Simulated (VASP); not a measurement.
# MgCdO (P-6m2) in VASP: a series of runs, part 2 of 3

VASP 6.6.1.

## 4. Single point, PBE

This run uses another cell than the first one, of 17.22 Å³/atom, 1.128 times its volume.

INCAR

```
SYSTEM = MgCdO
PREC = Accurate ; ENCUT = 600
EDIFF = 1E-6 ; ISMEAR = 0
SIGMA = 0.1 ; LREAL = .FALSE.
LASPH = .TRUE. ; NELM = 120
ALGO = Normal ; ISIF = 2
LWAVE = .FALSE. ; LCHARG = .TRUE.
GGA = PE ; LELF = .TRUE.
LVHAR = .TRUE. ; NBANDS = 25
GGA_COMPAT = .FALSE.
```

KPOINTS

```
regular mesh
0
G
  6 6 6
  0 0 0
```

POSCAR

```
MgCdO
1.0
    3.9124195102     -0.0000000030      0.0000000000
   -1.9562097525      3.3882546876      0.0000000000
    0.0000000000      0.0000000000      3.8960932519
Mg Cd O
1 1 1
Direct
    0.0000000000      0.0000000000      0.5000000000
    0.3333333333      0.6666666667      0.0000000000
    0.6666666667      0.3333333333      0.0000000000
```

Potentials or basis: VASP PAW PBE potentials, release 64 (Mg_sv, Cd_sv_GW, O).

Run with:

```sh
$ cat potpaw_PBE.64/Mg_sv/POTCAR potpaw_PBE.64/Cd_sv_GW/POTCAR potpaw_PBE.64/O/POTCAR > POTCAR
$ mpirun -np 1 vasp_std > vasp.out
```

OUTCAR:

```text
SYSTEM = MgCdO
   PREC = Accurate
   ENCUT = 600
   EDIFF = 1E-6
   ISMEAR = 0
   LREAL = .FALSE.
   LASPH = .TRUE.
   NELM = 120
   ISIF = 2
   GGA = PE

 ion  position               nearest neighbor table
   1  0.000  0.000  0.500-
   2  0.333  0.667  0.000-   3 2.26   3 2.26   3 2.26
   3  0.667  0.333  0.000-   2 2.26   2 2.26   2 2.26

  LATTYP: Found a hexagonal cell.
 ALAT       =     3.9124195102
 C/A-ratio  =     0.9958270686

  Lattice vectors:

 A1 = (   3.9124195102,  -0.0000000030,   0.0000000000)
 A2 = (  -1.9562097525,   3.3882546876,   0.0000000000)
 A3 = (   0.0000000000,   0.0000000000,   3.8960932519)

Analysis of symmetry for initial positions (statically):
=====================================================================
 Subroutine PRICEL returns:
 Original cell was already a primitive cell.

 Routine SETGRP: Setting up the symmetry group for a
 hexagonal supercell.

 Subroutine GETGRP returns: Found 12 space group operations
 (whereof 12 operations were pure point group operations)
 out of a pool of 24 trial point group operations.

The static configuration has the point symmetry D_3h.

Analysis of symmetry for dynamics (positions and initial velocities):
=====================================================================
 Subroutine PRICEL returns:
 Original cell was already a primitive cell.

 Routine SETGRP: Setting up the symmetry group for a
 hexagonal supercell.

 Subroutine GETGRP returns: Found 12 space group operations
 (whereof 12 operations were pure point group operations)
 out of a pool of 24 trial point group operations.

The dynamic configuration has the point symmetry D_3h.

 Subroutine INISYM returns: Found 12 space group operations
 (whereof 12 operations are pure point group operations),
 and found     1 'primitive' translations

----------------------------------------------------------------------------------------

                                     Primitive cell
[... 106 lines left out ...]
   EMIN   =  10.00;   EMAX   =-10.00  energy-range for DOS
   EFERMI =   0.00;   METHOD = LEGACY
   ISMEAR =     0;   SIGMA  =   0.10  broadening in eV -4-tet -1-fermi 0-gaus
   EFERMI_NEDOS =   21; number of points for ismear=-14 and -15
   IALGO  =     38    algorithm
   IMIX   =      4    mixing-type and parameters
     AMIX     =   0.40;   BMIX     =  1.00
     AMIX_MAG =   1.60;   BMIX_MAG =  1.00
  volume/ion in A,a.u.               =      17.22       116.18
  Fermi-wavevector in a.u.,A,eV,Ry     =   1.451528  2.742990 28.666568  2.106933
  Thomas-Fermi vector in A             =   2.569015
   LORBIT       =      0    0 simple, 1 ext, 2 COOP (PROOUT), +10 PAW based schemes
   GGA     = PE    functional components
   LHFCALC =     F    Hartree Fock is set to
   AEXX    =    0.0000 exact exchange contribution
   IVDW    =     0    specifies the selected vdW correction
   LEPSILON=     F    determine dielectric tensor
   LRPA    =     F    only Hartree local field effects (RPA)
 non-spin polarized calculation
 Gauss-broadening in eV      SIGMA  =   0.10
  energy-cutoff  :      600.00
  volume of cell :       51.65
 maximum number of plane-waves:      1746
 NGX is ok and might be reduce to    32
   NGX = 15   NGY = 15   NGZ = 15

 number of electron      35.9999993 magnetization

 Free energy of the ion-electron system (eV)
  ---------------------------------------------------
  ext. energy  EPLUGINS =         0.00000000
  ---------------------------------------------------
  free energy    TOTEN  =        -8.54674058 eV

  energy without entropy =       -8.54587751  energy(sigma->0) =       -8.54630905

 E-fermi :   4.1677     XC(G=0): -10.1606

 val. band max:        4.0751468522   @ k =   0.3333   0.3333   0.3333
 cond. band min:       4.1719551049   @ k =   0.0000   0.0000   0.5000
 fundamental gap:      0.0968082527
 Fermi energy:         4.1676681373

 k-point     1 :       0.0000    0.0000    0.0000
  band No.  band energies     occupation
      1     -98.4317      2.00000
      2     -72.5496      2.00000
      3     -59.5304      2.00000
      4     -59.4616      2.00000
      5     -59.4616      2.00000
      6     -39.3406      2.00000
[... 661 lines left out ...]
     24      12.4428      0.00000
     25      16.4200      0.00000

 [... further k-points ...]
[... 5 lines left out ...]
  --------------------------------------------------------------------------------------
  -------------------------------------------------------------------------------------
  Total       -0.1288970     -0.1288970     -0.0875636     -0.0000000      0.0000000      0.0000000
  in kB       -3.9985515     -3.9985515     -2.7163364     -0.0000000      0.0000000      0.0000000
  external PRESSURE =      -3.5711464 kB  Pullay stress =       0.0000000 kB

 VOLUME and BASIS-vectors are now :
 -----------------------------------------------------------------------------
  energy-cutoff  :      600.00
  volume of cell :       51.65
      direct lattice vectors                 reciprocal lattice vectors
     3.912419510 -0.000000003  0.000000000     0.255596313  0.147568600  0.000000000
    -1.956209752  3.388254688  0.000000000     0.000000000  0.295137200  0.000000000
     0.000000000  0.000000000  3.896093252     0.000000000  0.000000000  0.256667368

 POSITION                                       TOTAL-FORCE (eV/Angst)
 -----------------------------------------------------------------------------------
      0.00000      0.00000      1.94805         0.000000     -0.000000      0.000000
      0.00000      2.25884      0.00000        -0.000000      0.000000      0.000000
      1.95621      1.12942      0.00000         0.000000      0.000000      0.000000
 -----------------------------------------------------------------------------------
    total drift:                                0.000001     -0.000001     -0.000000

  FREE ENERGIE OF THE ION-ELECTRON SYSTEM (eV)
  ---------------------------------------------------
  free  energy   TOTEN  =        -8.5467405840 eV

  energy  without entropy=       -8.5458775139  energy(sigma->0) =       -8.54630905
```

Wall time 17 s (1 thread of AMD EPYC 9R45 (Zen 5), shared host); peak memory 0.18 GiB.

Results:

```yaml
Free_energy: -8.5467 eV
Pressure: -0.4 GPa
Band_gap_on_the_k_mesh: zero (band 18 reaches 5.07 eV, above the bottom of band 19 at 4.01 eV)
```

Stress tensor (GPa, compression positive):
```
-0.40  0.00  0.00
 0.00 -0.40  0.00
 0.00  0.00 -0.27
```

Caveat: the cutoff is under 1.25 times the usual one of these potentials, so pressure, stress and relaxed cells hold a basis-set (Pulay) error.

## 5. Single point, PBE

INCAR

```
PREC     = Accurate       # precision mode
ENCUT    = 600            # plane-wave cutoff, eV
EDIFF    = 1E-6           # SCF threshold, eV
ISMEAR   = 0              # smearing method
SIGMA    = 0.1            # smearing width, eV
LREAL    = F              # projectors in reciprocal space
LASPH    = T              # aspherical terms in the spheres
NELM     = 120            # most SCF steps
ALGO     = Normal         # electronic algorithm
ISIF     = 2              # what is computed and relaxed
LWAVE    = F              # write WAVECAR
LCHARG   = F              # write CHGCAR
GGA      = PE             # functional
NBANDS   = 25             # bands
GGA_COMPAT= F
```

KPOINTS

```
regular mesh
0
Gamma
  6 6 6
```

POSCAR

```
MgCdO
1.0
    3.7791498900      0.0000000000      0.0000000000
   -1.8895749400      3.2728398100      0.0000000000
    0.0000000000      0.0000000000      3.7004855400
Mg Cd O
1 1 1
Direct
    0.0000000000      0.0000000000      0.5000000000
    0.3333333300      0.6666666700      0.0000000000
    0.6666666700      0.3333333300      0.0000000000
```

Potentials or basis: VASP PAW PBE potentials, release 64 (Mg_sv, Cd_sv_GW, O).

Run with:

```sh
$ cat potpaw_PBE.64/Mg_sv/POTCAR potpaw_PBE.64/Cd_sv_GW/POTCAR potpaw_PBE.64/O/POTCAR > POTCAR
$ mpirun -np 1 vasp_std > vasp.out
```

OUTCAR:

```text
PREC = Accurate
   ENCUT = 600
   EDIFF = 1E-6
   ISMEAR = 0
   LREAL = F
   LASPH = T
   NELM = 120
   ISIF = 2
   GGA = PE

 ion  position               nearest neighbor table
   1  0.000  0.000  0.500-
   2  0.333  0.667  0.000-   3 2.18   3 2.18   3 2.18
   3  0.667  0.333  0.000-   2 2.18   2 2.18   2 2.18

  LATTYP: Found a hexagonal cell.
 ALAT       =     3.7791498900
 C/A-ratio  =     0.9791846441

  Lattice vectors:

 A1 = (   3.7791498900,   0.0000000000,   0.0000000000)
 A2 = (  -1.8895749400,   3.2728398100,   0.0000000000)
 A3 = (   0.0000000000,   0.0000000000,   3.7004855400)

Analysis of symmetry for initial positions (statically):
=====================================================================
 Subroutine PRICEL returns:
 Original cell was already a primitive cell.

 Routine SETGRP: Setting up the symmetry group for a
 hexagonal supercell.

 Subroutine GETGRP returns: Found 12 space group operations
 (whereof 12 operations were pure point group operations)
 out of a pool of 24 trial point group operations.

The static configuration has the point symmetry D_3h.

Analysis of symmetry for dynamics (positions and initial velocities):
=====================================================================
 Subroutine PRICEL returns:
 Original cell was already a primitive cell.

 Routine SETGRP: Setting up the symmetry group for a
 hexagonal supercell.

 Subroutine GETGRP returns: Found 12 space group operations
 (whereof 12 operations were pure point group operations)
 out of a pool of 24 trial point group operations.

The dynamic configuration has the point symmetry D_3h.

 Subroutine INISYM returns: Found 12 space group operations
 (whereof 12 operations are pure point group operations),
 and found     1 'primitive' translations

[... 103 lines left out ...]
   ISYM   =      2    0-nonsym 1-usesym 2-fastsym
   POTIM  = 0.5000    time-step for ionic-motion
   TEBEG  =    0.0;   TEEND  =   0.0 temperature during run
   PSTRESS=    0.0 pullay stress
   NELECT =      36.0000    total number of electrons
   NUPDOWN=      -1.0000    fix difference up-down
   EMIN   =  10.00;   EMAX   =-10.00  energy-range for DOS
   EFERMI =   0.00;   METHOD = LEGACY
   ISMEAR =     0;   SIGMA  =   0.10  broadening in eV -4-tet -1-fermi 0-gaus
   EFERMI_NEDOS =   21; number of points for ismear=-14 and -15
   IALGO  =     38    algorithm
   IMIX   =      4    mixing-type and parameters
     AMIX     =   0.40;   BMIX     =  1.00
     AMIX_MAG =   1.60;   BMIX_MAG =  1.00
  volume/ion in A,a.u.               =      15.26       102.96
  Fermi-wavevector in a.u.,A,eV,Ry     =   1.511181  2.855718 31.071188  2.283668
  Thomas-Fermi vector in A             =   2.621272
   LORBIT       =      0    0 simple, 1 ext, 2 COOP (PROOUT), +10 PAW based schemes
   GGA     = PE    functional components
   LHFCALC =     F    Hartree Fock is set to
   AEXX    =    0.0000 exact exchange contribution
   IVDW    =     0    specifies the selected vdW correction
   LEPSILON=     F    determine dielectric tensor
   LRPA    =     F    only Hartree local field effects (RPA)
 non-spin polarized calculation
 Gauss-broadening in eV      SIGMA  =   0.10
  energy-cutoff  :      600.00
  volume of cell :       45.77
 maximum number of plane-waves:      1559
   NGX = 15   NGY = 15   NGZ = 15

 number of electron      36.0000015 magnetization

 Free energy of the ion-electron system (eV)
  ---------------------------------------------------
  ext. energy  EPLUGINS =         0.00000000
  ---------------------------------------------------
  free energy    TOTEN  =        -8.37351534 eV

  energy without entropy =       -8.37296378  energy(sigma->0) =       -8.37323956

 E-fermi :   5.2411     XC(G=0): -10.7405

 val. band max:        5.0977501939   @ k =   0.1667   0.0000   0.5000
 cond. band min:       5.2982737307   @ k =   0.0000   0.0000   0.5000
 fundamental gap:      0.2005235369
 Fermi energy:         5.2410506448

 k-point     1 :       0.0000    0.0000    0.0000
  band No.  band energies     occupation
      1     -97.5556      2.00000
      2     -71.3732      2.00000
      3     -58.6441      2.00000
      4     -58.5955      2.00000
      5     -58.5955      2.00000
      6     -38.1710      2.00000
[... 661 lines left out ...]
     24      14.1056      0.00000
     25      18.5297      0.00000

 [... further k-points ...]
[... 5 lines left out ...]
  --------------------------------------------------------------------------------------
  -------------------------------------------------------------------------------------
  Total        3.4761339      3.4761339      1.7221529      0.0000000      0.0000000      0.0000000
  in kB      121.6828875    121.6828876     60.2843671      0.0000002      0.0000000      0.0000000
  external PRESSURE =     101.2167141 kB  Pullay stress =       0.0000000 kB

 VOLUME and BASIS-vectors are now :
 -----------------------------------------------------------------------------
  energy-cutoff  :      600.00
  volume of cell :       45.77
      direct lattice vectors                 reciprocal lattice vectors
     3.779149890  0.000000000  0.000000000     0.264609774  0.152772524  0.000000000
    -1.889574940  3.272839810  0.000000000     0.000000000  0.305545049  0.000000000
     0.000000000  0.000000000  3.700485540     0.000000000  0.000000000  0.270234808

 POSITION                                       TOTAL-FORCE (eV/Angst)
 -----------------------------------------------------------------------------------
      0.00000      0.00000      1.85024         0.000000     -0.000000      0.000000
     -0.00000      2.18189      0.00000        -0.000000      0.000000      0.000000
      1.88957      1.09095      0.00000         0.000000     -0.000000      0.000000
 -----------------------------------------------------------------------------------
    total drift:                                0.000076     -0.000044     -0.000000

  FREE ENERGIE OF THE ION-ELECTRON SYSTEM (eV)
  ---------------------------------------------------
  free  energy   TOTEN  =        -8.3735153432 eV

  energy  without entropy=       -8.3729637788  energy(sigma->0) =       -8.37323956
```

OSZICAR:

```text
N       E                     dE             d eps       ncg     rms          rms(c)
DAV:   1     0.689735526727E+03    0.68974E+03   -0.25086E+04  1480   0.209E+03
DAV:   2     0.637312528743E+02   -0.62600E+03   -0.58554E+03  1402   0.735E+02
DAV:   3    -0.358593452122E+01   -0.67317E+02   -0.66321E+02  2241   0.245E+02
DAV:   4    -0.101269262781E+02   -0.65410E+01   -0.65160E+01  2216   0.587E+01
DAV:   5    -0.105891769449E+02   -0.46225E+00   -0.46202E+00  1923   0.115E+01    0.253E+01
DAV:   6    -0.862838681373E+01    0.19608E+01   -0.11326E+01  2094   0.521E+01    0.251E+01
DAV:   7    -0.841421825447E+01    0.21417E+00   -0.16841E+00  1884   0.100E+01    0.159E+01
DAV:   8    -0.837982001702E+01    0.34398E-01   -0.29885E-01  1597   0.535E+00    0.155E+00
DAV:   9    -0.837381693113E+01    0.60031E-02   -0.25968E-02  1974   0.214E+00    0.375E-01
DAV:  10    -0.837350121522E+01    0.31572E-03   -0.20741E-03  1694   0.506E-01    0.216E-01
DAV:  11    -0.837351776840E+01   -0.16553E-04   -0.93913E-05  2150   0.140E-01    0.213E-02
DAV:  12    -0.837351588219E+01    0.18862E-05   -0.11477E-05  1627   0.297E-02    0.211E-02
DAV:  13    -0.837351534325E+01    0.53894E-06   -0.30286E-06  1399   0.189E-02
   1 F= -.83735153E+01 E0= -.83732396E+01  d E =-.551564E-03
```

stdout:

```text
POSCAR found type information on POSCAR MgCdO
 POSCAR found :  3 types and       3 ions
 scaLAPACK will be used
 LDA part: xc-table for (Slater+PW92), standard interpolation
 POSCAR, INCAR and KPOINTS ok, starting setup
 FFT: planning ... GRIDC
 FFT: planning ... GRID_SOFT
 FFT: planning ... GRID
 WAVECAR not read
 entering main loop
```

Run time: 30 s. Hardware: 1 thread of Intel Xeon Platinum 8375C at 2.90GHz (Ice Lake), shared host; peak memory 0.21 GiB.

Results:

```
Free energy            : -8.3735 eV
Pressure               : 10.1 GPa
Band gap on the k mesh : zero (band 18 reaches 6.29 eV, above the bottom of band 19 at 5.10 eV)
```

Stress tensor (GPa, compression positive):
```
12.17  0.00  0.00
 0.00 12.17  0.00
 0.00  0.00  6.03
```

Caveat: the cutoff is under 1.25 times the usual one of these potentials, so pressure, stress and relaxed cells hold a basis-set (Pulay) error.

(Part 2 of 3 ends here.)

The «fundamental gap» in VASP's log is the distance between the sampled levels on either side of the Fermi energy, which even a metal has on a finite mesh.

A second look at the settings:

There is a fault in the input of one of the VASP runs behind these results (MgCdO, PBE, 6×6×6 mesh, Mg_sv Cd_sv_GW). ENCUT = 600 eV leaves little margin over the default cutoff (ENMAX) of the Mg_sv potential. An incomplete basis shows most in the stress, where it acts as a false pressure (Pulay stress), and so also in a relaxed cell. The usual choice for stresses is about 1.3 times the largest ENMAX.

So the calculation was run again with this line in the INCAR, and nothing else changed:

```
ENCUT = 650
```

|  | first run | second run |
| --- | --- | --- |
| pressure (GPa) | 10.12 | 10.26 |

Here the values hardly move, which could only be known by checking.

Both runs used VASP 6.6.1, the later one in a build with local bug fixes that don't change this comparison. The second took 37 s on one core of an Intel Xeon Platinum 8375C, on a shared host.
